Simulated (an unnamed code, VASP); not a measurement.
# YbAs: VASP beside the unnamed code

Aim: how closely do two programs agree when they are given the same cell, functional and k mesh? The cell is taken from a series of VASP runs on this material, whose earlier steps may have relaxed, scaled or displaced it; both programs get it as it stands.

Program: the unnamed code. Level of theory: plane waves, with VASP 6.6.1 beside it; single point at PBEsol. Results are calculated unless marked as measured.

## (1) Set-up

It takes space group Fm-3m (No. 225, cubic). The conventional cell has a = 5.698 Å, b = 5.698 Å, c = 5.698 Å, α = 90.00°, β = 90.00°, γ = 90.00°. Nearest to Yb lie 6 As at 2.85 Å. Nearest to As lie 6 Yb at 2.85 Å. Farther neighbours are not listed.

As a file:

```cif
data_structure
_symmetry_space_group_name_H-M 'Fm-3m'
_symmetry_Int_Tables_number 225
_cell_length_a 5.6980
_cell_length_b 5.6980
_cell_length_c 5.6980
_cell_angle_alpha 90.000
_cell_angle_beta 90.000
_cell_angle_gamma 90.000
_cell_volume 185.00
loop_
_atom_site_label
_atom_site_type_symbol
_atom_site_symmetry_multiplicity
_atom_site_Wyckoff_symbol
_atom_site_fract_x
_atom_site_fract_y
_atom_site_fract_z
_atom_site_occupancy
Yb1 Yb 4 a 0.00000 0.00000 0.00000 1
As1 As 4 b 0.00000 0.00000 0.50000 1
```

## (2) VASP: single point, PBEsol

A single point gives forces, pressure and levels at one fixed geometry, so differences don't come from the geometry; what else differs is listed under the comparison.

Lines of VASP's logs that name or quote its potential files are left out.

INCAR reads:

```
SYSTEM = YbAs
PREC = Accurate
ENCUT = 420
EDIFF = 1E-06
NELM = 150
ISMEAR = 1
SIGMA = 0.15
LREAL = .FALSE.
ALGO = Normal
GGA = PS
NBANDS = 37
ISPIN = 2
MAGMOM = 1 -1 0 0
LMAXMIX = 6
AMIX = 0.2
BMIX = 1E-04
AMIX_MAG = 0.8
BMIX_MAG = 1E-04
LORBIT = 11
LWAVE = .FALSE.
LCHARG = .FALSE.
KPAR = 4
```

POSCAR reads:

```
YbAs
1.0
    0.0000000000      2.8490000000      2.8490000000
    2.8490000000      0.0000000000      2.8490000000
    5.6980000000      5.6980000000      0.0000000000
Yb As
2 2
Direct
    0.0000000000      0.0000000000      0.0000000000
    0.0000000000      0.0000000000      0.5000000000
    0.5000000000      0.5000000000      0.2500000000
    0.5000000000      0.5000000000      0.7500000000
```

KPOINTS reads:

```
Automatic mesh
0
Gamma
14 14 14
0 0 0
```

Potentials, in the order of the species: Yb and As (PBE family, release 64).

On the command line:

```
> mpirun -np 4 vasp_std
```

Numbers of over 12 decimals in the logs are rounded to 6 here.

What it wrote:

```text
[banner, memory and clock lines left out]
running    4 mpi-ranks, on    1 nodes
 distrk:  each k-point on    1 cores,    4 groups
 distr:  one band on    1 cores,    1 groups

 POSCAR found type information on POSCAR YbAs
 POSCAR found :  2 types and       4 ions
|                                                                             |
|               ----> ADVICE to this user running VASP <----                  |
|                                                                             |
|     You enforced a specific xc type in the INCAR file but a different       |
|     [... a line on the potential file left out ...]
|     I HOPE YOU KNOW WHAT YOU ARE DOING!                                     |
|                                                                             |

 LDA part: xc-table for (Slater+PW92), standard interpolation
 POSCAR, INCAR and KPOINTS ok, starting setup
 FFT: planning ... GRIDC
 FFT: planning ... GRID_SOFT
 FFT: planning ... GRID
 WAVECAR not read
 entering main loop
       N       E                     dE             d eps       ncg     rms          rms(c)
DAV:   1     0.389856086208E+03    0.38986E+03   -0.17518E+04 63528   0.810E+03
DAV:   2     0.577375979924E+02   -0.33212E+03   -0.31757E+03 62785   0.873E+02
DAV:   3    -0.110861481363E+02   -0.68824E+02   -0.67057E+02 60669   0.212E+02
DAV:   4    -0.218266531796E+02   -0.10741E+02   -0.10583E+02 81497   0.734E+01
DAV:   5    -0.238741056915E+02   -0.20475E+01   -0.20177E+01 83320   0.345E+01    0.476E+01
DAV:   6    -0.244236342569E+02   -0.54953E+00   -0.12494E+01 66793   0.131E+02    0.568E+01
DAV:   7    -0.231868557777E+02    0.12368E+01   -0.25693E+00 72328   0.596E+01    0.358E+01
DAV:   8    -0.241561214212E+02   -0.96927E+00   -0.24555E+01 50296   0.175E+02    0.326E+01
DAV:   9    -0.227099154931E+02    0.14462E+01   -0.24764E+00 77136   0.601E+01    0.124E+01
DAV:  10    -0.227723282266E+02   -0.62413E-01   -0.98830E-01 77528   0.284E+01    0.120E+01
DAV:  11    -0.227846011177E+02   -0.12273E-01   -0.39046E-01 78727   0.935E+00    0.148E+01
DAV:  12    -0.227943831795E+02   -0.97821E-02   -0.72964E-02 84216   0.194E+00    0.148E+01
DAV:  13    -0.227958739948E+02   -0.14908E-02   -0.25047E-02 82251   0.960E+00    0.130E+01
DAV:  14    -0.227824752013E+02    0.13399E-01   -0.10472E-02 85040   0.616E+00    0.118E+01
[...]
DAV:  22    -0.227515824179E+02    0.91275E-04   -0.63756E-05 73896   0.931E-02    0.385E+00
DAV:  23    -0.227516302943E+02   -0.47876E-04   -0.77676E-05 67630   0.834E-01    0.375E+00
DAV:  24    -0.227508552286E+02    0.77507E-03   -0.33467E-04 62539   0.182E+00    0.311E+00
DAV:  25    -0.227491803880E+02    0.16748E-02   -0.11860E-03 74388   0.241E+00    0.161E+00
DAV:  26    -0.227489363382E+02    0.24405E-03   -0.96761E-04 79224   0.192E+00    0.873E-01
DAV:  27    -0.227489806617E+02   -0.44324E-04   -0.58393E-04 83728   0.845E-01    0.805E-01
DAV:  28    -0.227489829612E+02   -0.22995E-05   -0.10214E-04 71280   0.114E-01    0.762E-01
DAV:  29    -0.227489827055E+02    0.25570E-06   -0.17435E-06 36736   0.793E-02
   1 F= -.22748983E+02 E0= -.22777305E+02  d E =0.849657E-01  mag=     0.0000
```

Parts of OUTCAR (step 2):

```text
ion  position               nearest neighbor table
   1  0.000  0.000  0.000-   4 2.85   3 2.85   4 2.85   3 2.85   4 2.85   3 2.85
   2  0.000  0.000  0.500-   3 2.85   3 2.85   4 2.85   3 2.85   4 2.85   4 2.85
   3  0.500  0.500  0.250-   1 2.85   1 2.85   2 2.85   1 2.85   2 2.85   2 2.85
   4  0.500  0.500  0.750-   2 2.85   1 2.85   2 2.85   1 2.85   2 2.85   1 2.85

  LATTYP: Found a trigonal (rhomboedric) cell.
 ALAT       =     6.9785962772
 COS(alpha) =     0.8333333333

 Subroutine GETGRP returns: Found 12 space group operations
 (whereof 12 operations were pure point group operations)

The static configuration has the point symmetry D_3d.

 Found    288 irreducible k-points:

   k-points           NKPTS =    288   k-points in BZ     NKDIM =    288   number of bands    NBANDS=     37

   dimension x,y,z NGX =    28 NGY =   28 NGZ =   54
   dimension x,y,z NGXF=    56 NGYF=   56 NGZF=  108

   ENCUT  =  420.0 eV  30.87 Ry    5.56 a.u.   6.73  6.73 13.47*2*pi/ulx,y,z

   NELECT =      58.0000    total number of electrons

 k-points in reciprocal lattice and weights: Automatic mesh
   0.00000000  0.00000000  0.00000000       0.000
   0.07142857  0.00000000  0.00000000       0.002
   0.14285714  0.00000000  0.00000000       0.002
   0.21428571  0.00000000  0.00000000       0.002
   0.28571429  0.00000000  0.00000000       0.002
   0.35714286  0.00000000  0.00000000       0.002
   0.42857143  0.00000000  0.00000000       0.002
   0.50000000  0.00000000  0.00000000       0.001
   0.07142857  0.07142857  0.00000000       0.002
[...]
0.00000000  0.00000000  0.50000000       0.000
   0.50000000  0.00000000  0.50000000       0.001

 average (electrostatic) potential at core
       1 -33.7441       2 -33.7441       3 -50.2663       4 -50.2663

 E-fermi :   2.7028

 spin component 1
 k-point     1 :       0.0000    0.0000    0.0000
  band No.  band energies     occupation
    ...
     23       2.4569      1.02124
     24       2.4633      1.02319
     25       2.4633      1.02319
     26       2.4709      1.02554
     27       2.5110      1.03504
     28       4.2951     -0.00000
     29       4.2951     -0.00000
     30       4.2953     -0.00000
     31       5.5337     -0.00000
     32       5.5337     -0.00000
    ...

 k-point     2 :       0.0714    0.0000    0.0000
  band No.  band energies     occupation
    ...
     23       2.4557      1.02087
     24       2.4590      1.02189
     25       2.4628      1.02307
     26       2.4747      1.02670
     27       2.5125      1.03518
     28       3.7348     -0.00000
     29       4.0010     -0.00000
     30       4.0011     -0.00000
     31       5.6786     -0.00000
     32       5.6786     -0.00000
    ...

 k-point     3 :       0.1429    0.0000    0.0000
  band No.  band energies     occupation
    ...
     23       2.4483      1.01868
     24       2.4492      1.01893
     25       2.4631      1.02315
     26       2.5072      1.03459
     27       2.5165      1.03541
     28       2.9618     -0.01742
     29       3.4686     -0.00000
     30       3.4687     -0.00000
     31       5.8380      0.00000
     32       5.9800      0.00000
    ...

 k-point     4 :       0.2143    0.0000    0.0000
  band No.  band energies     occupation
    ...
     24       2.4424      1.01701
     25       2.4638      1.02335
     26       2.5210      1.03543
     27       2.5934      0.96979
     28       2.5958      0.96461
     29       2.9847     -0.01159
     30       2.9847     -0.01158
     31       5.8409      0.00000
     32       5.9582      0.00000
     33       6.4070      0.00000
    ...

 k-point     5 :       0.2857    0.0000    0.0000
  band No.  band energies     occupation
    ...
     25       2.4645      1.02356
     26       2.5098      1.03491
     27       2.5282      1.03485
     28       2.6458      0.79769
     29       2.6459      0.79693
     30       2.7424      0.28518
     31       5.0623     -0.00000
     32       6.1770      0.00000
     33       6.9577      0.00000
     34       6.9577      0.00000
    ...

 k-point     6 :       0.3571    0.0000    0.0000
  band No.  band energies     occupation
    ...
     25       2.4681      1.02470
     26       2.4682      1.02473
     27       2.4922      1.03160
     28       2.5071      1.03457
     29       2.5498      1.02713
     30       2.9210     -0.02964
     31       4.3797     -0.00000
     32       6.5352      0.00000
     33       7.5974      0.00000
     34       7.5975      0.00000
    ...

  Total       -2.4368328     -2.4368328     -2.4368328     -0.0048021      0.0048021      0.0048021
  in kB      -42.2084088    -42.2084088    -42.2084088     -0.0831774      0.0831774      0.0831774
  external PRESSURE =     -42.2084088 kB  Pullay stress =       0.0000000 kB

  energy-cutoff  :      420.00
  volume of cell :       92.50
      direct lattice vectors                 reciprocal lattice vectors
     0.000000000  2.849000000  2.849000000    -0.175500176  0.175500176  0.175500176
     2.849000000  0.000000000  2.849000000     0.175500176 -0.175500176  0.175500176
     5.698000000  5.698000000  0.000000000     0.087750088  0.087750088 -0.087750088

 POSITION                                       TOTAL-FORCE (eV/Angst)
 -----------------------------------------------------------------------------------
      0.00000      0.00000      0.00000        -0.000000     -0.000000     -0.000000
      2.84900      2.84900      0.00000        -0.000000     -0.000000      0.000000
      2.84900      2.84900      2.84900         0.000000      0.000000      0.000000
      5.69800      5.69800      2.84900         0.000000      0.000000     -0.000000
 -----------------------------------------------------------------------------------
    total drift:                                0.000000      0.000000     -0.000000

  FREE ENERGIE OF THE ION-ELECTRON SYSTEM (eV)
  ---------------------------------------------------
  free  energy   TOTEN  =       -22.7489827055 eV

  energy  without entropy=      -22.8339483853  energy(sigma->0) =      -22.77730460

 total charge
# of ion       s       p       d       f       tot
--------------------------------------------------
    1        2.142   6.050   0.510  13.437  22.139
    2        2.142   6.050   0.510  13.437  22.139
    3        1.222   1.621   0.016   0.000   2.860
    4        1.222   1.621   0.016   0.000   2.860
--------------------------------------------------
tot          6.728  15.343   1.052  26.875  49.998

 magnetization (x)
# of ion       s       p       d       f       tot
--------------------------------------------------
    1        0.000  -0.000  -0.000   0.013   0.013
    2       -0.000   0.000   0.000  -0.013  -0.013
    3        0.000   0.000   0.000   0.000   0.000
    4        0.000   0.000   0.000   0.000   0.000
--------------------------------------------------
tot          0.000   0.000   0.000   0.000   0.000

[... 1 further part left out ...]
```

The run ends at a pressure of -4.22 GPa.

## Rerun: the electronic cycle stopped too early and LASPH was left off

The electronic cycle of VASP's single point in step 2 ended like this:

```text
DAV:  27    -0.227489806617E+02   -0.44324E-04   -0.58393E-04 83728   0.845E-01    0.805E-01
DAV:  28    -0.227489829612E+02   -0.22995E-05   -0.10214E-04 71280   0.114E-01    0.762E-01
DAV:  29    -0.227489827055E+02    0.25570E-06   -0.17435E-06 36736   0.793E-02
```

It met EDIFF = 1e-06 eV while the density's residual, rms(c) in the last column, was still 0.076. EDIFF only tests the change in energy from one step to the next, and that can pause while the density is still moving.

The input of the same run doesn't set LASPH, which is off by default. Inside the PAW spheres, exchange and correlation then miss part of what the density's non-spherical shape contributes. That usually matters most for d and f shells, such as those of Yb, and VASP doesn't warn of it.

The rerun has a tighter EDIFF and turns LASPH on. Its thresholds are tighter too, and the first input is also run with tightened thresholds, to tell their effect from the setting's. Changes to INCAR:

```diff
-EDIFF = 1E-06
+EDIFF = 1E-09
-NELM = 150
+NELM = 300
-KPAR = 4
+KPAR = 16
+LASPH = .TRUE.
```

KPAR shares the k points among the ranks. Started by `mpirun -np 16 vasp_std`, it ends with:

```text
DAV:  55    -0.227504128861E+02    0.14461E-08   -0.19420E-08 63997   0.107E-03    0.216E-03
DAV:  56    -0.227504128801E+02    0.59572E-08   -0.81481E-10 29331   0.261E-03    0.162E-03
DAV:  57    -0.227504128794E+02    0.71668E-09   -0.47235E-10 28897   0.198E-03
   1 F= -.22750413E+02 E0= -.22779564E+02  d E =0.874529E-01  mag=    -0.0000
```

The runs side by side:

| run | EDIFF (eV) | last rms(c) | LASPH | pressure (GPa) |
| --- | --- | --- | --- | --- |
| first run | 1e-06 | 7.6e-02 | off | -4.22 |
| tighter thresholds | 1e-08 | 3.1e-04 | off | -0.54 |
| test | 1e-08 | 4.1e-04 | on | -0.54 |
| rerun | 1e-09 | 1.6e-04 | on | -0.55 |

The last two rows agree within 0.01 GPa, so these results are converged in these settings to about that. The first run was on 4 MPI ranks of Intel Xeon Platinum 8488C (Sapphire Rapids), shared host. The new runs used another build of VASP 6.6.1, on 16 MPI ranks of AMD EPYC (Zen 4) in a virtual machine, shared host.

The pressure goes from -4.22 to -0.55 GPa. The second row already has most of that change, so it comes mainly from how the first run was converged. These values supersede the first ones. Other numbers and conclusions above still rest on the first settings, and may be off too.

(Part 1 of 2 ends here.)

[Lines on the potential files, build, host, timing and source positions are cut from VASP's logs without a mark.]

[Logs are printed without paths, hosts, clocks, repeated set-up lines and the standing remarks that a program may print on its own settings, such as how far it seeks lower states.]

[Hosts, paths, dates, database ids (printed as entryN), source tags and the programs' standing remarks are cut or masked in the printed files.]
